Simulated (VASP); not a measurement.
# CaO (Lime): excitons from the Bethe-Salpeter equation

What does the electron-hole attraction do to the spectrum of CaO (Lime)? The cell is of the rock-salt type, one of the forms listed for this formula. The start is a cell from a database of measured crystal structures.

Main program and level: VASP 6.6.1; PBE; plane waves and PAW (Ca_sv_GW, O_GW), in the first sound run; inputs show where later runs differ.

This is a report of a sequence of runs, with most program output left out.

## Step 1: The starting structure

It takes space group Fm-3m (No. 225, cubic). Conventional cell: a = 4.813 Å, b = 4.813 Å, c = 4.813 Å, α = 90.00°, β = 90.00°, γ = 90.00°. Nearest to Ca lie 6 O at 2.41 Å. O has 6 Ca at 2.41 Å nearest. Farther neighbours and most contacts between anions are not listed.

Structure file:

```xyz
2
Lattice="0.0000 2.4065 2.4065 2.4065 0.0000 2.4065 2.4065 2.4065 0.0000" Properties=species:S:1:pos:R:3 pbc="T T T"
Ca    0.0000    0.0000    0.0000
O     2.4065    2.4065    2.4065
```

## Step 2: Ground state

The orbitals come from a self-consistent PBE run with a tight EDIFF and a narrow smearing. KPOINTS_OPT adds the bands along a path, which shows whether the mesh holds the band edges.

The input, INCAR:

```
SYSTEM = CaO
PREC = Accurate
ENCUT = 440
EDIFF = 1E-08
NELM = 100
ISMEAR = 0
SIGMA = 0.01
LREAL = .FALSE.
ALGO = Normal
GGA = PE
NBANDS = 14
LORBIT = 11
LWAVE = .TRUE.
LCHARG = .FALSE.
KPAR = 8
```

The input, POSCAR:

```
CaO
1.0
    0.0000000000      2.4065000000      2.4065000000
    2.4065000000      0.0000000000      2.4065000000
    2.4065000000      2.4065000000      0.0000000000
Ca O
1 1
Direct
    0.0000000000      0.0000000000      0.0000000000
    0.5000000000      0.5000000000      0.5000000000
```

The input, KPOINTS:

```
Automatic mesh
0
Gamma
4 4 4
0 0 0
```

The input, KPOINTS_OPT:

```
Line mode
12
Line-mode
Reciprocal
  0.00000000   0.00000000   0.00000000 GAMMA
  0.50000000   0.00000000   0.50000000 X

  0.50000000   0.00000000   0.50000000 X
  0.50000000   0.25000000   0.75000000 W

  0.50000000   0.25000000   0.75000000 W
  0.37500000   0.37500000   0.75000000 K

  0.37500000   0.37500000   0.75000000 K
  0.00000000   0.00000000   0.00000000 GAMMA

  0.00000000   0.00000000   0.00000000 GAMMA
  0.50000000   0.50000000   0.50000000 L

  0.50000000   0.50000000   0.50000000 L
  0.62500000   0.25000000   0.62500000 U

  0.62500000   0.25000000   0.62500000 U
  0.50000000   0.25000000   0.75000000 W

  0.50000000   0.25000000   0.75000000 W
  0.50000000   0.50000000   0.50000000 L

  0.50000000   0.50000000   0.50000000 L
  0.37500000   0.37500000   0.75000000 K

  0.62500000   0.25000000   0.62500000 U
  0.50000000   0.00000000   0.50000000 X
```

PAW data sets: Ca_sv_GW and O_GW (PBE family, release 64).

Run with:

```
$ mpirun -np 8 vasp_std
```

It took 3.8 s on 8 MPI ranks of AMD EPYC 9R45, shared host; peak memory 0.94 GiB; 26 s of CPU time.

Numbers from this step:

```
free energy (TOTEN)               : -17.77 eV
Fermi energy                      : 4.687 eV
pressure                          : -1.689 GPa
least gap on mesh and path        : 3.647 eV
least direct gap on mesh and path : 4.027 eV
```

The highest empty bands on the path are converged less tightly, to about 0.1 eV. Electronic bands along the path, in eV, zero at the valence-band top; v1 is the highest filled band, c1 the lowest empty one:

```csv
point,v3,v2,v1,c1,c2,c3,c4
Γ,0.00,0.00,0.00,4.69,6.22,6.22,6.22
0.45 of the way,-1.59,-0.27,-0.27,4.88,6.37,7.80,7.80
X,-1.31,-0.38,-0.38,3.65,8.01,8.87,9.50
0.45 of the way,-1.28,-0.78,-0.62,4.34,8.22,8.44,9.30
W,-1.27,-1.07,-1.07,6.30,6.30,8.35,9.50
0.45 of the way,-1.30,-1.17,-0.89,5.52,7.23,8.41,9.36
K,-1.33,-1.22,-0.78,5.13,7.97,8.53,9.02
0.45 of the way,-1.91,-0.99,-0.64,6.17,7.17,7.36,8.14
Γ,0.00,0.00,0.00,4.69,6.22,6.22,6.22
0.45 of the way,-1.34,-0.57,-0.57,6.18,6.57,7.02,7.02
L,-2.62,-1.19,-1.19,7.03,8.33,8.33,8.45
0.45 of the way,-2.23,-1.15,-1.08,6.66,7.31,8.48,9.05
U,-1.33,-1.22,-0.78,5.13,7.97,8.53,9.02
0.45 of the way,-1.31,-1.19,-0.86,5.40,7.41,8.44,9.30
W,-1.27,-1.07,-1.07,6.30,6.30,8.35,9.50
0.45 of the way,-1.95,-1.11,-1.03,6.68,6.72,8.81,8.83
L,-2.62,-1.19,-1.19,7.03,8.33,8.33,8.45
0.45 of the way,-2.23,-1.15,-1.08,6.66,7.31,8.48,9.05
K,-1.33,-1.22,-0.78,5.13,7.97,8.53,9.02
jump to U,-1.33,-1.22,-0.78,5.13,7.97,8.53,9.02
0.45 of the way,-1.29,-0.75,-0.53,4.15,8.23,8.82,9.16
X,-1.31,-0.38,-0.38,3.65,8.01,8.87,9.50
```

Of the projections kept (Ca, O), the largest for each band there; the rest of the weight can lie on other orbitals:

```csv
point,v3,v2,v1,c1,c2,c3,c4
Γ,O 0.99,O 0.99,O 0.99,Ca 0.78,Ca 1.00,Ca 1.00,Ca 1.00
X,O 0.88,O 0.96,O 0.96,Ca 1.00,Ca 0.89,Ca 1.00,Ca 1.00
W,O 0.82,O 0.88,O 0.88,Ca 0.82,Ca 0.82,Ca 0.92,Ca 1.00
K,O 0.82,O 0.87,O 0.89,Ca 0.86,Ca 0.81,Ca 0.89,Ca 1.00
Γ,O 0.99,O 0.99,O 0.99,Ca 0.78,Ca 1.00,Ca 1.00,Ca 1.00
L,O 0.67,O 0.83,O 0.83,Ca 0.68,Ca 0.93,Ca 0.93,Ca 0.64
```

The cell has a gap of 3.65 eV on mesh and path.

## Step 3: Empty bands

ALGO = Exact makes the empty bands from the converged ground state in one step. LOPTICS writes the k-derivatives of the orbitals (WAVEDER), which give the long-wavelength limit of the screening.

The input, INCAR:

```
SYSTEM = CaO
PREC = Accurate
ENCUT = 440
ISMEAR = 0
SIGMA = 0.01
LREAL = .FALSE.
GGA = PE
NBANDS = 64
ALGO = Exact
NELM = 1
LWAVE = .TRUE.
LCHARG = .FALSE.
LOPTICS = .TRUE.
NEDOS = 1000
CSHIFT = 0.1
```

POSCAR is that of step 2.

KPOINTS is that of step 2.

Run with:

```
$ mpirun -np 8 vasp_std
```

Run time: 1.8 s. Hardware: 8 MPI ranks; peak memory 0.81 GiB; 10 s of CPU time.

The gap is read at the computed k points alone, so it is an upper bound if they miss the band edges.

A gap read on the k-mesh alone can miss the band edges.

Numbers from this step:

```yaml
gap_on_the_k_mesh: 3.647 eV
least_direct_gap_on_the_k_mesh: 4.027 eV
```

WAVECAR now holds 64 bands for 16 electrons. Its independent-particle dielectric tensor has xx, yy, zz = 4.0, 4.0, 4.0 on this mesh, which isn't tested for convergence in mesh or bands and lacks local fields.

## Step 4: G0W0

This step: G0W0 on PBE; plane waves and PAW (Ca_sv_GW, O_GW) (VASP 6.6.1).

One pass of GW corrects the levels to first order, with G and W from the starting orbitals. LWAVE keeps the quasiparticle levels in WAVECAR, and the W files hold the screened interaction for the next step.

The input, INCAR:

```
SYSTEM = CaO
PREC = Accurate
ENCUT = 440
ISMEAR = 0
SIGMA = 0.01
LREAL = .FALSE.
GGA = PE
NBANDS = 64
ALGO = EVGW0
NELMGW = 1
ENCUTGW = 100
NOMEGA = 48
PRECFOCK = Fast
NBANDSGW = 16
LWAVE = .TRUE.
LCHARG = .FALSE.
```

POSCAR is that of step 3.

KPOINTS is that of step 3.

Run with:

```
$ mpirun -np 8 vasp_std
```

Wall time 6 s (8 MPI ranks); peak memory 0.87 GiB; 43 s of CPU time.

This step gave:

```
quasiparticle gap on the mesh                 : 5.748 eV
smallest direct quasiparticle gap on the mesh : 6.095 eV
gap of the starting orbitals on the mesh      : 3.647 eV
```

GW takes the gap from 3.647 to 5.748 eV. The value holds for 64 bands, ENCUTGW = 100 eV and this mesh, and isn't shown to be converged in them.

## Step 5: BSE, Tamm-Dancoff

This step: BSE on G0W0 on PBE; plane waves and PAW (Ca_sv_GW, O_GW) (VASP 6.6.1).

The Bethe-Salpeter equation adds the screened attraction of electron and hole to the quasiparticle pairs; ANTIRES = 0 leaves out the coupling to antiresonant pairs.

The input, INCAR:

```
SYSTEM = CaO
PREC = Accurate
ENCUT = 440
ISMEAR = 0
SIGMA = 0.01
LREAL = .FALSE.
GGA = PE
NBANDS = 64
ALGO = BSE
NBANDSO = 3
NBANDSV = 4
OMEGAMAX = 25
NEDOS = 1000
CSHIFT = 0.1
PRECFOCK = Fast
LWAVE = .FALSE.
LCHARG = .FALSE.
ENCUTGW = 100
ANTIRES = 0
```

POSCAR is that of step 4.

KPOINTS is that of step 4.

Run with:

```
$ mpirun -np 8 vasp_std
```

Elapsed: 1.8 s, on 8 MPI ranks; peak memory 0.89 GiB.

This step gave:

```yaml
lowest_excitation: 5.149 eV
direct_gap_less_the_lowest_excitation: 0.9463 eV
```

The imaginary dielectric function, xx has structure finer than the step of the table below, so its rows give means over 0.5 eV, whole bins alone (the curve runs from 0 to 25 eV). Peaks (eV: height): 5.18: 9.29, 6.38: 7.83, 7.51: 15.2, 9.83: 4.96, 10.51: 3.85, 11.39: 4.79.

From 3 filled and 4 empty bands alone, without any pair above OMEGAMAX = 25 eV, so strength is missing wherever others contribute; lines are broadened by CSHIFT, which also makes the tail under the first line. Table of imaginary dielectric function, xx by photon energy; means over each step:

photon energy (eV), imaginary dielectric function, xx and a bar:
```
      0.5        0.0 
      1.0        0.0 
      1.5        0.0 
      2.0        0.0 
      2.5        0.0 
      3.0        0.0 
      3.5        0.1 
      4.0        0.1 
      4.5        0.3 #
      5.0        4.2 ##############
      5.5        2.8 #########
      6.0        1.0 ###
      6.5        3.8 ############
      7.0        1.3 ####
      7.5        9.0 ##############################
      8.0        2.8 #########
      8.5        1.0 ###
      9.0        0.8 ###
      9.5        2.4 ########
     10.0        2.7 #########
     10.5        2.5 ########
     11.0        1.6 #####
     11.5        3.0 ##########
     12.0        1.9 ######
     12.5        0.5 ##
     13.0        0.4 #
     13.5        0.4 #
     14.0        0.1 
     14.5        0.0 
     15.0        0.0 
     15.5        0.0 
     16.0        0.0 
     16.5        0.0 
     17.0        0.0 
     17.5        0.0 
     18.0        0.0 
     18.5        0.0 
     19.0        0.0 
     19.5        0.0 
     20.0        0.0 
     20.5        0.0 
     21.0        0.0 
     21.5        0.0 
     22.0        0.0 
     22.5        0.0 
     23.0        0.0 
     23.5        0.0 
     24.0        0.0 
     24.5        0.0
```

Some of the lowest 40 states alone, with states under 2.5 meV apart joined, scaled to the strongest line shown. Exciton lines, with heights relative to the strongest:

| position (eV) | lines merged | oscillator strength |
| --- | --- | --- |
| 5.149 | 3 | 43 |
| 5.258 | 3 | 0.0 |
| 5.265 | 3 | 40 |
| 6.380 | 3 | 0.0 |
| 6.388 | 2 | 0.0 |
| 6.394 | 4 | 53 |
| 6.454 | 3 | 0.0 |
| 6.482 | 3 | 0.0 |
| 7.485 | 6 | 100 |
| 7.502 | 3 | 0.0 |
| 7.540 | 2 | 0.0 |
| 7.634 | 1 | 0.0 |

The lowest excitation lies at 5.149 eV, -946 meV against the direct gap of these orbitals. No second mesh in this session tests these energies, peaks and heights.

## Step 6: Independent quasiparticles

This step: BSE on G0W0 on PBE, independent quasiparticles; plane waves and PAW (Ca_sv_GW, O_GW) (VASP 6.6.1).

With LADDER and LHARTREE off the pairs don't interact at all, so the lowest line must equal the direct gap.

INCAR: that of step 5 with these lines changed.

```diff
@@ -19 +19,3 @@
 ANTIRES = 0
+LADDER = .FALSE.
+LHARTREE = .FALSE.
```

POSCAR is that of step 5.

KPOINTS is that of step 5.

Run with:

```
$ mpirun -np 8 vasp_std
```

Wall time 1 s (8 MPI ranks); peak memory 0.83 GiB.

This step gave:

| Quantity | Value |
| --- | --- |
| lowest excitation | 6.095 eV |

The imaginary dielectric function, xx has structure finer than the step of the table below, so its rows give means over 1 eV, whole bins alone (the curve runs from 0 to 25 eV). Peaks (eV: height): 6.2: 5.18, 7.4: 5.01, 8.6: 8.07, 8.9: 8.23, 9.3: 4.57, 12.5: 4.97, 12.9: 6.31.

From 3 filled and 4 empty bands alone, without any pair above OMEGAMAX = 25 eV, so strength is missing wherever others contribute; lines are broadened by CSHIFT, which also makes the tail under the first line. The imaginary dielectric function, xx by photon energy; means over each step:

| photon energy (eV) | imaginary dielectric function, xx |
| --- | --- |
| 1 | 0.00386 |
| 2 | 0.00861 |
| 3 | 0.0159 |
| 4 | 0.0307 |
| 5 | 0.0891 |
| 6 | 1.88 |
| 7 | 1.37 |
| 8 | 1.10 |
| 9 | 5.13 |
| 10 | 1.65 |
| 11 | 3.07 |
| 12 | 2.35 |
| 13 | 3.60 |
| 14 | 0.909 |
| 15 | 0.219 |
| 16 | 0.0395 |
| 17 | 0.0219 |
| 18 | 0.0144 |
| 19 | 0.0104 |
| 20 | 0.00782 |
| 21 | 0.00611 |
| 22 | 0.00491 |
| 23 | 0.00402 |
| 24 | 0.00334 |

The lowest excitation lies at 6.095 eV, +946 meV against the Tamm-Dancoff singlet. No second mesh in this session tests these energies, peaks and heights.

## Step 7: Summary

This step: BSE on G0W0 on PBE; plane waves and PAW (VASP 6.6.1).

This step runs nothing: it gathers the runs above.

Cost is wall time times ranks on a shared host, for this step alone, without the steps before it. Excitations by level:

```
                     level  first excitation (eV)  cost (core minutes)
         BSE, Tamm-Dancoff                  5.149                 0.24
independent quasiparticles                  6.095                 0.13
```

## Step 8: Outcome

| Item | Value |
| --- | --- |
| BSE, Tamm-Dancoff | lowest vertical excitation 5.149 eV; direct gap 6.095 eV |
| independent quasiparticles | lowest vertical excitation 6.095 eV; direct gap 6.095 eV |

The Bethe-Salpeter equation puts the lowest vertical singlet excitation at 5.149 eV, 0.95 eV below the direct gap of 6.095 eV; the states within 10 meV of it carry 43 % of the strength of the strongest such group among the lowest 40 states. Attraction and local fields together move the centre of weight of eps2 xx over the computed range by -1.93 eV against the run of independent quasiparticles. The spectra were run on one mesh, so the distance from the gap isn't shown to be converged; coarse meshes tend to overstate it. Bands, response cutoff and mesh of the GW step weren't tested in this session. Only vertical pairs enter; the least gap on the mesh is indirect, 5.748 eV, and its phonon-assisted absorption is absent. Only the bands set by NBANDSO and NBANDSV form pairs, and any pair above OMEGAMAX = 25 eV is dropped, so the spectrum is that of this window; the window can cut degenerate bands. Not tabulated here, as repeats of values shown or as unfit to read for their mesh, reference level or band range: eps2 curves (empty bands); eps1 curves and static values (BSE, empty bands, independent quasiparticles); line lists of runs without attraction (independent quasiparticles).

## Correction: the frequency grid was too coarse

VASP gave no warning about it, but the frequency grid of the run of step 4 is coarse. With NOMEGA = 48 and the range left to VASP, the grid reaches 321 eV, and near 10 eV its points lie 1.20 eV apart. Unless CSHIFT is set, fewer frequencies also mean a wider broadening of the response, and a wide broadening shifts the quasiparticle levels.

The cure is more frequencies, with the end of the grid's dense part (OMEGAMAX) set by hand. CSHIFT is fixed as well, or the broadening would change with every grid. After a fresh ground state and empty bands, the GW step runs with these changes:

```diff
-NOMEGA = 48
+NOMEGA = 384
+MAXMEM = 1400
+OMEGAMAX = 30
+CSHIFT = 0.2
```

MAXMEM only caps each rank's memory. Started by `mpirun -np 4 vasp_std`, it gives these band edges in OUTCAR:

```text
 k-point   1 :       0.0000    0.0000    0.0000
  band No.  KS-energies  QP-energies   sigma(KS)   V_xc(KS)     V^pw_x(r,r')   Z            occupation Imag(sigma)
    ...
      8       4.5962       3.8892     -20.0809     -19.1462     -24.4870       0.7565       2.0000       0.0504
    ...
 k-point   7 :       0.5000    0.5000    0.0000
  band No.  KS-energies  QP-energies   sigma(KS)   V_xc(KS)     V^pw_x(r,r')   Z            occupation Imag(sigma)
    ...
      9       8.2432       9.5976      -9.6184     -11.2625      -5.5867       0.8238       0.0000      -0.0361
```

One finer run alone wouldn't show convergence, so it is part of a series:

| run | NOMEGA | OMEGAMAX (eV) | CSHIFT (eV) | spacing near 10 eV (eV) | gap (eV) | wall time |
| --- | --- | --- | --- | --- | --- | --- |
| first run | 48 | default | default | 1.20 | 5.748 | 6 s |
| the same again | 48 | default | default | 1.20 | 5.748 | 12 s |
| test | 192 | 30 | 0.4 | 0.30 | 5.718 | 12 s |
| test | 192 | 30 | 0.2 | 0.30 | 5.711 | 9.7 s |
| rerun | 384 | 30 | 0.2 | 0.15 | 5.708 | 11 s |

Doubling the grid from 192 to 384 points moves the gap by 2 meV. Halving the broadening from 0.4 to 0.2 eV moves it by 7 meV. That leaves about 0.02 eV of doubt from the frequency integration. Differences are taken before rounding. The first run was on 8 MPI ranks of AMD EPYC 9R45 (Zen 5), shared host. The new runs used another build of VASP 6.6.1, on 4 MPI ranks of AMD EPYC (Zen 3) in a virtual machine, shared host.

The Bethe-Salpeter steps read the quasiparticle levels and the screening, so they were run again on the new ones:

| step | lowest excitation, first (eV) | rerun (eV) | below the direct gap, first (eV) | below it, rerun (eV) | wall time |
| --- | --- | --- | --- | --- | --- |
| BSE, Tamm-Dancoff | 5.149 | 5.113 | 0.946 | 0.946 | 1.8 s → 3.8 s |
| independent quasiparticles | 6.095 | 6.059 | 0.000 | 0.000 | 1 s → 1.3 s |

The quasiparticle gap on this mesh is 5.71 eV, not 5.75 eV: the first grid put it 0.04 eV too high. The GW correction to the starting gap is +2.06 eV in place of +2.10 eV. The smallest direct gap goes from 6.10 to 6.06 eV. Any other number above that rests on the quasiparticle levels is still that of the coarse grid. Convergence in the bands, the response cutoff and the k mesh is a separate matter, which this test doesn't settle.

[Lines on the potential files, build, host, timing and source positions are cut from VASP's logs without a mark.]

[Logs are printed without paths, hosts, clocks, repeated set-up lines and the standing remarks that a program may print on its own settings, such as how far it seeks lower states.]

[Hosts, paths, dates, database ids (printed as entryN), source tags and the programs' standing remarks are cut or masked in the printed files.]

[Pressures printed for these runs are not shown converged in the cutoff: they can be off by several GPa and have the wrong sign.]
